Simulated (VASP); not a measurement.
Input of a VASP 6.6.1 run:

Contents of INCAR:

```
SYSTEM = MgAsIr3
ALGO = Normal
EDIFF = 1E-6
ENCUT = 600
GGA = PE
GGA_COMPAT = .False.
ISIF = 2
ISMEAR = 0
LASPH = .True.
LCHARG = .False.
LREAL = .False.
LWAVE = .False.
NBANDS = 46
NELM = 120
PREC = Accurate
SIGMA = 0.1
```

KPOINTS

```
k-points
0
Gamma
  4 4 4
  0 0 0
```

File POSCAR:

```
MgAsIr3
1.0
    4.4168430300      0.0000000000      0.0000000000
    0.0000000000      4.4168430300      0.0000000000
    0.0000000000      0.0000000000      4.4168430300
Mg As Ir
1 1 3
Direct
    0.0000000000      0.0000000000      0.0000000000
    0.5000000000      0.5000000000      0.5000000000
    0.5000000000      0.5000000000      0.0000000000
    0.0000000000      0.5000000000      0.5000000000
    0.5000000000      0.0000000000      0.5000000000
```

Potentials or basis: VASP PAW PBE potentials, release 64 (Mg_sv, As_d, Ir_sv_GW).

Launch:

```console
$ cat potpaw_PBE.64/Mg_sv/POTCAR potpaw_PBE.64/As_d/POTCAR potpaw_PBE.64/Ir_sv_GW/POTCAR > POTCAR
$ mpirun -np 1 vasp_std > vasp.out
```

Predict the band gap on the k mesh.

zero (band 38 reaches 7.38 eV, above the bottom of band 39 at 7.18 eV).

Estimate the pressure.

17.4 GPa.

Caveat: the cutoff is under 1.25 times the usual one of these potentials, so pressure, stress and relaxed cells hold a basis-set (Pulay) error; spin-orbit coupling is left out, which moves the levels of the heavy elements.

Follow-up:

There is a fault in the input of the VASP run above. ENCUT = 600 eV leaves little margin over the default cutoff (ENMAX) of the Mg_sv potential. An incomplete basis shows most in the stress, where it acts as a false pressure (Pulay stress), and so also in a relaxed cell. The usual choice for stresses is about 1.3 times the largest ENMAX.

The run was repeated with this line in the INCAR, and nothing else changed:

```
ENCUT = 650
```

|  | first run | second run |
| --- | --- | --- |
| pressure (GPa) | 17.38 | 17.57 |

Here the values hardly move, which could only be known by checking.

Both runs used VASP 6.6.1, the later one in a build with local bug fixes that don't change this comparison. The second took 39 s on one core of an Intel Xeon 6975P-C, on a shared host.
